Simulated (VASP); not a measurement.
# Yb3SnO: a series over U, part 3 of 3

Wanted: how far the results for Yb3SnO hang on the Hubbard correction. The start is a cell from a database of measured crystal structures.

VASP 6.6.1, plane waves and PAW; the level of theory is named at each step.

Still holding for the runs below: The k-mesh is coarse for a metal. DFT+U on an f shell has many metastable occupations, and no search among them was made.

So far. Step 6 (Series over U, start order fm, U 2): The run ends at a pressure of -6.67 GPa. Step 7 (Series over U, start order AFM, U 2): Energy at zero smearing: -30.12659 eV.

## Step 8: Series over U, start order fm, U 4

This step: LDA, DFT+U (Yb f 4 eV), spin-polarised from a ferromagnetic start; plane waves and PAW (Yb, Sn_d, O) (VASP 6.6.1).

Input file INCAR:

```
SYSTEM = Yb3SnO
PREC = Accurate
ENCUT = 480
EDIFF = 1E-06
NELM = 150
ISMEAR = 0
SIGMA = 0.05
LREAL = .FALSE.
ALGO = Normal
GGA = CA
NBANDS = 59
ISPIN = 2
MAGMOM = 1 1 1 0 0
LDAU = .TRUE.
LDAUTYPE = 4
LDAUL = 3 -1 -1
LDAUU = 4 0 0
LDAUJ = 0.5 0 0
LDAUPRINT = 1
LASPH = .TRUE.
LMAXMIX = 6
AMIX = 0.2
BMIX = 1E-04
AMIX_MAG = 0.8
BMIX_MAG = 1E-04
LORBIT = 11
LWAVE = .FALSE.
LCHARG = .FALSE.
KPAR = 2
NEDOS = 1200
```

Input file POSCAR:

```
Yb3SnO
1.0
    4.8368300000      0.0000000000      0.0000000000
    0.0000000000      4.8368300000      0.0000000000
    0.0000000000      0.0000000000      4.8368300000
Yb Sn O
3 1 1
Direct
    0.5000000000      0.5000000000      0.0000000000
    0.5000000000      0.0000000000      0.5000000000
    0.0000000000      0.5000000000      0.5000000000
    0.0000000000      0.0000000000      0.0000000000
    0.5000000000      0.5000000000      0.5000000000
```

Input file KPOINTS:

```
Automatic mesh
0
Gamma
4 4 4
0 0 0
```

Potentials, in the order of the species: Yb, Sn_d and O (PBE family, release 64).

Run with:

```
mpirun -np 2 vasp_std
```

The program printed:

```text
[... set-up lines as in an earlier step ...]
 entering main loop
       N       E                     dE             d eps       ncg     rms          rms(c)
DAV:   1     0.983752257507E+03    0.98375E+03   -0.26074E+04  3741   0.942E+03
DAV:   2     0.237427215822E+03   -0.74633E+03   -0.68169E+03  3831   0.153E+03
DAV:   3     0.176200034164E+02   -0.21981E+03   -0.21292E+03  3106   0.351E+02
DAV:   4    -0.206652835562E+02   -0.38285E+02   -0.37634E+02  4011   0.143E+02
[...]
DAV:  18    -0.295591669715E+02    0.12869E-04   -0.15507E-05  2992   0.467E-02    0.387E-01
DAV:  19    -0.295591602759E+02    0.66956E-05   -0.20457E-05  3816   0.759E-02    0.878E-02
DAV:  20    -0.295591594610E+02    0.81484E-06   -0.70609E-06  2880   0.349E-02
   1 F= -.29559159E+02 E0= -.29558331E+02  d E =-.165629E-02  mag=    -0.0001
```

The job ended after 2.2 min (2 MPI ranks of AMD EPYC 7R43, shared host; peak memory 0.42 GiB; 4.3 min of CPU time).

Parts of OUTCAR (step 8):

```text
  Total       -4.8445508     -4.8445508     -4.8445508      0.0000000      0.0000000     -0.0000000
  in kB      -68.5932888    -68.5932888    -68.5932888      0.0000000      0.0000000     -0.0000000
  external PRESSURE =     -68.5932888 kB  Pullay stress =       0.0000000 kB

  FREE ENERGIE OF THE ION-ELECTRON SYSTEM (eV)
  ---------------------------------------------------
  free  energy   TOTEN  =       -29.5591594610 eV

  energy  without entropy=      -29.5575031677  energy(sigma->0) =      -29.55833131

 magnetization (x)
# of ion       s       p       d       f       tot
--------------------------------------------------
    1       -0.000  -0.000   0.000  -0.000  -0.000
    2       -0.000  -0.000   0.000  -0.000  -0.000
    3       -0.000  -0.000   0.000  -0.000  -0.000
    4       -0.000   0.000  -0.000   0.000   0.000
    5        0.000   0.000   0.000   0.000   0.000
--------------------------------------------------
tot         -0.000  -0.000   0.000  -0.000  -0.000

[... 3 parts as in an earlier step ...]

[... 1 further part left out ...]
[key lines of the parts left out:]
E-fermi :   3.8584
```

Energy at zero smearing: -29.55833 eV.

The run ends at a pressure of -6.86 GPa.

## Step 9: Series over U, start order AFM, U 4

This step: LDA, DFT+U (Yb f 4 eV), spin-polarised from a ferrimagnetic start; plane waves and PAW (Yb, Sn_d, O) (VASP 6.6.1).

Changes to INCAR since step 8:

```diff
@@ -12,3 +12,3 @@
 ISPIN = 2
-MAGMOM = 1 1 1 0 0
+MAGMOM = 1 -1 1 0 0
 LDAU = .TRUE.
```

POSCAR is that of step 8.

KPOINTS is that of step 8.

Run with:

```
mpirun -np 2 vasp_std
```

The program printed:

```text
[... set-up lines as in an earlier step ...]
 entering main loop
       N       E                     dE             d eps       ncg     rms          rms(c)
DAV:   1     0.960555429156E+03    0.96056E+03   -0.26641E+04  6851   0.947E+03
DAV:   2     0.227006399673E+03   -0.73355E+03   -0.66792E+03  6860   0.151E+03
DAV:   3     0.162213355085E+02   -0.21079E+03   -0.20429E+03  5578   0.345E+02
DAV:   4    -0.197658266850E+02   -0.35987E+02   -0.35410E+02  6837   0.142E+02
[...]
DAV:  17    -0.295591584449E+02   -0.25238E-03   -0.25248E-03  7688   0.184E-01    0.586E-01
DAV:  18    -0.295591635554E+02   -0.51105E-05   -0.52961E-05  6992   0.657E-02    0.580E-01
DAV:  19    -0.295591629202E+02    0.63522E-06   -0.39422E-06  4392   0.366E-01
   1 F= -.29559163E+02 E0= -.29558335E+02  d E =-.165629E-02  mag=    -0.0002
```

Elapsed: 3.5 min, on 2 MPI ranks; peak memory 0.54 GiB.

Parts of OUTCAR (step 9):

```text
  Total       -5.5344564     -5.5387703     -5.5344564      0.0000000     -0.0000000      0.0000000
  in kB      -78.3615618    -78.4226417    -78.3615618      0.0000000     -0.0000000      0.0000000
  external PRESSURE =     -78.3819218 kB  Pullay stress =       0.0000000 kB

  FREE ENERGIE OF THE ION-ELECTRON SYSTEM (eV)
  ---------------------------------------------------
  free  energy   TOTEN  =       -29.5591629202 eV

  energy  without entropy=      -29.5575066272  energy(sigma->0) =      -29.55833477

 magnetization (x)
# of ion       s       p       d       f       tot
--------------------------------------------------
    1       -0.000  -0.000   0.000  -0.000  -0.000
    2        0.000  -0.000   0.000   0.000   0.000
    3       -0.000  -0.000   0.000  -0.000  -0.000
    4        0.000  -0.000   0.000   0.000  -0.000
    5        0.000   0.000   0.000   0.000   0.000
--------------------------------------------------
tot          0.000  -0.000   0.000  -0.000  -0.000

[... 3 parts as in an earlier step ...]

[... 1 further part left out ...]
[key lines of the parts left out:]
E-fermi :   3.8584
```

EDIFF was met while the residual of the charge density, rms(c), still stood at 0.06, so the density had not settled and the numbers of this run are doubtful.

Energy at zero smearing: -29.55833 eV.

## Step 10: Series over U, start order fm, U 6

This step: LDA, DFT+U (Yb f 6 eV), spin-polarised from a ferromagnetic start; plane waves and PAW (Yb, Sn_d, O) (VASP 6.6.1).

Changes to INCAR since step 9:

```diff
@@ -12,8 +12,8 @@
 ISPIN = 2
-MAGMOM = 1 -1 1 0 0
+MAGMOM = 1 1 1 0 0
 LDAU = .TRUE.
-LDAUTYPE = 4
+LDAUTYPE = 2
 LDAUL = 3 -1 -1
-LDAUU = 4 0 0
-LDAUJ = 0.5 0 0
+LDAUU = 6 0 0
+LDAUJ = 0 0 0
 LDAUPRINT = 1
```

POSCAR is that of step 9.

KPOINTS is that of step 9.

Run with:

```
mpirun -np 2 vasp_std
```

The program printed:

```text
[... set-up lines as in an earlier step ...]
 entering main loop
       N       E                     dE             d eps       ncg     rms          rms(c)
DAV:   1     0.974442507285E+03    0.97444E+03   -0.26397E+04  3815   0.963E+03
DAV:   2     0.242883767703E+03   -0.73156E+03   -0.66234E+03  3756   0.155E+03
DAV:   3     0.185059362027E+02   -0.22438E+03   -0.21730E+03  3153   0.350E+02
DAV:   4    -0.200788662071E+02   -0.38585E+02   -0.37979E+02  3962   0.145E+02
[...]
DAV:  18    -0.288117955441E+02    0.16917E-05   -0.22078E-05  3128   0.872E-02    0.283E-01
DAV:  19    -0.288117937085E+02    0.18357E-05   -0.53463E-06  2760   0.483E-02    0.228E-01
DAV:  20    -0.288117933830E+02    0.32549E-06   -0.52165E-06  2864   0.325E-02
   1 F= -.28811793E+02 E0= -.28810965E+02  d E =-.165629E-02  mag=     0.0001
```

Run time: 2.2 min. Hardware: 2 MPI ranks; peak memory 0.43 GiB; 4.5 min of CPU time.

From OUTCAR (step 10):

```text
  Total       -4.3903233     -4.3903233     -4.3903233     -0.0000000     -0.0000000     -0.0000000
  in kB      -62.1619474    -62.1619474    -62.1619474     -0.0000000     -0.0000000     -0.0000000
  external PRESSURE =     -62.1619474 kB  Pullay stress =       0.0000000 kB

  FREE ENERGIE OF THE ION-ELECTRON SYSTEM (eV)
  ---------------------------------------------------
  free  energy   TOTEN  =       -28.8117933830 eV

  energy  without entropy=      -28.8101370901  energy(sigma->0) =      -28.81096524

 magnetization (x)
# of ion       s       p       d       f       tot
--------------------------------------------------
    1       -0.000   0.000  -0.000   0.000   0.000
    2       -0.000   0.000  -0.000   0.000   0.000
    3       -0.000   0.000  -0.000   0.000   0.000
    4        0.000   0.000  -0.000   0.000   0.000
    5        0.000   0.000   0.000   0.000   0.000
--------------------------------------------------
tot          0.000   0.000  -0.000   0.000   0.000

[... 3 parts as in an earlier step ...]

[... 1 further part left out ...]
[key lines of the parts left out:]
E-fermi :   3.8510
```

Energy at zero smearing: -28.81097 eV.

The run ends at a pressure of -6.22 GPa.

## Step 11: Series over U, start order AFM, U 6

This step: LDA, DFT+U (Yb f 6 eV), spin-polarised from a ferrimagnetic start; plane waves and PAW (Yb, Sn_d, O) (VASP 6.6.1).

Changes to INCAR since step 10:

```diff
@@ -12,3 +12,3 @@
 ISPIN = 2
-MAGMOM = 1 1 1 0 0
+MAGMOM = 1 -1 1 0 0
 LDAU = .TRUE.
```

POSCAR is that of step 10.

KPOINTS is that of step 10.

Run with:

```
mpirun -np 2 vasp_std
```

The program printed:

```text
[... set-up lines as in an earlier step ...]
 entering main loop
       N       E                     dE             d eps       ncg     rms          rms(c)
DAV:   1     0.997707235797E+03    0.99771E+03   -0.26131E+04  6739   0.969E+03
DAV:   2     0.244869626931E+03   -0.75284E+03   -0.68621E+03  6845   0.160E+03
DAV:   3     0.201059036973E+02   -0.22476E+03   -0.21789E+03  5545   0.354E+02
DAV:   4    -0.187222637226E+02   -0.38828E+02   -0.38206E+02  6598   0.148E+02
[...]
DAV:  19    -0.288118009769E+02    0.55742E-05   -0.54907E-06  5464   0.494E-02    0.684E-01
DAV:  20    -0.288117933127E+02    0.76641E-05   -0.28900E-05  6056   0.138E-01    0.196E-01
DAV:  21    -0.288117931794E+02    0.13335E-06   -0.75498E-06  5712   0.617E-02
   1 F= -.28811793E+02 E0= -.28810965E+02  d E =-.165629E-02  mag=     0.0000
```

Elapsed: 4.6 min, on 2 MPI ranks; peak memory 0.52 GiB.

OUTCAR, selected parts (step 11):

```text
  Total       -4.2622395     -4.2618517     -4.2622395      0.0000000     -0.0000000      0.0000000
  in kB      -60.3484279    -60.3429368    -60.3484279      0.0000000     -0.0000000      0.0000000
  external PRESSURE =     -60.3465975 kB  Pullay stress =       0.0000000 kB

  FREE ENERGIE OF THE ION-ELECTRON SYSTEM (eV)
  ---------------------------------------------------
  free  energy   TOTEN  =       -28.8117931794 eV

  energy  without entropy=      -28.8101368863  energy(sigma->0) =      -28.81096503

 magnetization (x)
# of ion       s       p       d       f       tot
--------------------------------------------------
    1        0.000   0.000   0.000   0.000   0.000
    2       -0.000  -0.000   0.000  -0.000  -0.000
    3        0.000   0.000   0.000   0.000   0.000
    4       -0.000  -0.000   0.000   0.000  -0.000
    5       -0.000  -0.000   0.000   0.000  -0.000
--------------------------------------------------
tot          0.000   0.000   0.000  -0.000  -0.000

[... 3 parts as in an earlier step ...]

[... 1 further part left out ...]
[key lines of the parts left out:]
E-fermi :   3.8509
```

Energy at zero smearing: -28.81097 eV.

The run ends at a pressure of -6.03 GPa.

## Step 12: Summary

This step: DFT+U series, LDA; plane waves and PAW (VASP 6.6.1).

Derived from the runs above.

Energies at different U are not comparable. U series, by row:

| U (eV) | J (eV) | LDAUTYPE | start | energy (eV/atom) | mean moment (μB) | gap on the mesh (eV) | pressure (GPa) |
| --- | --- | --- | --- | --- | --- | --- | --- |
| 0 | 0 | - | fm | -6.213 | 0 | 0 | -7.567 |
| 0 | 0 | - | afm | -6.213 | 0 | 0 | -9.358 |
| 1 | 0 | 2 | fm | -6.113 | 0 | 0 | -8.348 |
| 1 | 0 | 2 | afm | -6.113 | 0 | 0 | -7.693 |
| 2 | 0 | 2 | fm | -6.025 | 0 | 0 | -6.67 |
| 2 | 0 | 2 | afm | -6.025 | 0 | 0 | -7.12 |
| 4 | 0.5 | 4 | fm | -5.912 | 0 | 0 | -6.859 |
| 4 | 0.5 | 4 | afm | -5.912 | 0 | 0 | -7.838 |
| 6 | 0 | 2 | fm | -5.762 | 0 | 0 | -6.216 |
| 6 | 0 | 2 | afm | -5.762 | 0 | 0 | -6.035 |

## Step 13: Summary of results

```
U = 0 eV, J = 0 eV, fm start    : mean size of the moments 0.00 μB
U = 0 eV, J = 0 eV, afm start   : mean size of the moments 0.00 μB
U = 1 eV, J = 0 eV, fm start    : mean size of the moments 0.00 μB
U = 1 eV, J = 0 eV, afm start   : mean size of the moments 0.00 μB
U = 2 eV, J = 0 eV, fm start    : mean size of the moments 0.00 μB
U = 2 eV, J = 0 eV, afm start   : mean size of the moments 0.00 μB
U = 4 eV, J = 0.5 eV, fm start  : mean size of the moments 0.00 μB
U = 4 eV, J = 0.5 eV, afm start : mean size of the moments 0.00 μB
U = 6 eV, J = 0 eV, fm start    : mean size of the moments 0.00 μB
U = 6 eV, J = 0 eV, afm start   : mean size of the moments 0.00 μB
```

What this shows: In the runs at U = 0, J = 0 eV (afm), U = 2, J = 0 eV (afm) and U = 4, J = 0.5 eV (afm) the charge density had not settled, so their rows mean little. For the ferromagnetic start without J, from U = 0 to 6 eV the mean moment goes from 0.00 to 0.00 μB, the cell stays metallic, and the pressure goes from -7.6 to -6.2 GPa, though two runs that ended in one state differ by 1.8 GPa, so the pressures are that unsure. A jump between neighbouring rows can also mean that the runs ended in different spin or orbital states. U acts inside the PAW spheres, so the same number means something else in a code with other projectors.

## Rerun: the electronic cycle stopped too early

The electronic cycle of the single point in step 9 ended like this:

```text
DAV:  17    -0.295591584449E+02   -0.25238E-03   -0.25248E-03  7688   0.184E-01    0.586E-01
DAV:  18    -0.295591635554E+02   -0.51105E-05   -0.52961E-05  6992   0.657E-02    0.580E-01
DAV:  19    -0.295591629202E+02    0.63522E-06   -0.39422E-06  4392   0.366E-01
```

It met EDIFF = 1e-06 eV while the density's residual, rms(c) in the last column, was still 0.058. EDIFF only tests the change in energy from one step to the next, and that can pause while the density is still moving.

The rerun has a tighter EDIFF. Changes to INCAR:

```diff
-EDIFF = 1E-06
+EDIFF = 1E-09
-NELM = 150
+NELM = 300
```

Started by `mpirun -np 2 vasp_std`, it ends with:

```text
DAV:  45    -0.295591598267E+02    0.14479E-07   -0.24031E-08  6696   0.611E-03    0.368E-02
DAV:  46    -0.295591598267E+02   -0.65484E-10   -0.19025E-08  6976   0.111E-03    0.357E-02
DAV:  47    -0.295591598275E+02   -0.73487E-09   -0.75402E-10  2792   0.388E-04
   1 F= -.29559160E+02 E0= -.29558332E+02  d E =-.165629E-02  mag=     0.0000
```

The runs side by side:

| run | EDIFF (eV) | last rms(c) | energy (eV) | pressure (GPa) | wall time |
| --- | --- | --- | --- | --- | --- |
| first run | 1e-06 | 5.8e-02 | -29.5583 | -7.84 | 3.5 min |
| the same again | 1e-06 | 5.4e-02 | -29.5583 | -8.00 | 2.9 min |
| test | 1e-08 | 3.3e-03 | -29.5583 | -6.75 | 5.6 min |
| rerun | 1e-09 | 3.6e-03 | -29.5583 | -6.75 | 6.5 min |

The last two rows agree within 0.0001 eV and 0.01 GPa, so these results are converged in this setting to about that. The first run was on 2 MPI ranks of AMD EPYC 7R43 (Zen 3), shared host. The new runs used another build of VASP 6.6.1, on 2 MPI ranks of AMD EPYC (Zen 3) in a virtual machine, shared host.

Other runs of this study shared this setting, and were rerun too (* still moving at the end of its series):

| run | quantity | first | rerun | wall time, on various hosts |
| --- | --- | --- | --- | --- |
| LDA density-of-states run | pressure (GPa) | -7.57 | -8.14 | 2.6 min (2 ranks) → 2.7 min (2 ranks) |
| LDA single point | pressure (GPa) | -9.36 | -8.11* | 9.5 min (2 ranks) → 7.3 min (4 ranks) |
| LDA+U density-of-states run, LDAUU 1 0 0 | pressure (GPa) | -8.35 | -7.69 | 2.2 min (2 ranks) → 2.8 min (2 ranks) |
| LDA+U single point, LDAUU 2 0 0 | pressure (GPa) | -6.67 | -7.26 | 2.1 min (2 ranks) → 2.1 min (2 ranks) |

The pressure goes from -7.84 to -6.75 GPa. The new values replace the first ones. The other numbers above are still those of the first settings.

[Lines on the potential files, build, host, timing and source positions are cut from VASP's logs without a mark.]

[Logs are printed without paths, hosts, clocks, repeated set-up lines and the standing remarks that a program may print on its own settings, such as how far it seeks lower states.]

[Hosts, paths, dates, database ids (printed as entryN), source tags and the programs' standing remarks are cut or masked in the printed files.]

[In band tables of VASP the shares of atoms and orbitals are scaled to a sum of 1 inside the atoms' spheres.]

[Runs that stopped without an error message from VASP are left out.]
